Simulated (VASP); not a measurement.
Crystal: Mg2ZnO3.

```
Mg Zn O
1.0
     3.03300    0.00000    0.00000
    -1.51650    2.62665    0.00000
     0.00000    0.00000    7.40332
Mg Zn O
2 1 3
Direct
  0.33333 0.66667 0.66580
  0.66667 0.33333 0.33420
  0.00000 0.00000 0.00000
  0.33333 0.66667 0.17262
  0.66667 0.33333 0.82738
  0.00000 0.00000 0.50000
```

Base run:

| Quantity | Value |
| --- | --- |
| Program | VASP 6.6.1 |
| Functional | PBEsol |
| Dispersion | D4 |
| Potentials or basis | VASP PAW PBE potentials, release 64 (Mg_sv, Zn, O) |
| Cutoff | 600 eV |
| k mesh | 7 × 7 × 3 |
| Occupations | gaussian, width 0.01 eV |
| Spin | no spin polarisation |
| Hubbard terms | Zn d U = 6.0 eV |

Its results: band gap on the k mesh 3.14 eV, indirect (least direct gap 3.26 eV); pressure -11.5 GPa; largest force 0.632 eV/Å.

The run is repeated on the same cell with these changes: hubbard terms from Zn d U = 6.0 eV to Zn d U = 4.0 eV. What comes out?

Band gap on the k mesh 3.05 eV, indirect (least direct gap 3.15 eV); pressure -10.0 GPa; largest force 0.451 eV/Å.

Caveats: the cutoff is under 1.25 times the usual one of these potentials, so pressure, stress and relaxed cells hold a basis-set (Pulay) error; the PAW data sets were made with another functional, which shifts forces and pressure a little.

A k mesh can miss the band edges.

Checking the settings:

There is a fault in the input of the VASP runs behind these results. With these potentials the plane-wave cutoff is too low for an accurate stress. An incomplete basis shows most in the stress, where it acts as a false pressure (Pulay stress), and so also in a relaxed cell. The usual choice for stresses is about 1.3 times the largest ENMAX.

Each run in the table below was done again with the change shown and all else as before.

| run | change | quantity | first run | second run |
| --- | --- | --- | --- | --- |
| Mg2ZnO3, PBEsol+U+D4, 7×7×3 mesh, Mg_sv, LDAUU 0 4 0 | ENCUT 600 → 650 | pressure (GPa) | -9.99 | -10.24 |
| Mg2ZnO3, PBEsol+U+D4, 7×7×3 mesh, Mg_sv, LDAUU 0 6 0 | ENCUT 600 → 650 | pressure (GPa) | -11.47 | -11.72 |

As far as this setting goes, the second runs' values are the better ones. The other settings and the input cells are as before, and weren't tested. What the text above works out from the first values needs another look.

All runs used VASP 6.6.1, the later ones in a build with local bug fixes that don't change this comparison. The second runs took 40 s to 43 s each on one core of an Intel Xeon, on a shared host.

The runs were launched with:

```sh
cat potpaw_PBE.64/Mg_sv/POTCAR potpaw_PBE.64/Zn/POTCAR potpaw_PBE.64/O/POTCAR > POTCAR
mpirun -np 1 vasp_std > vasp.out
```
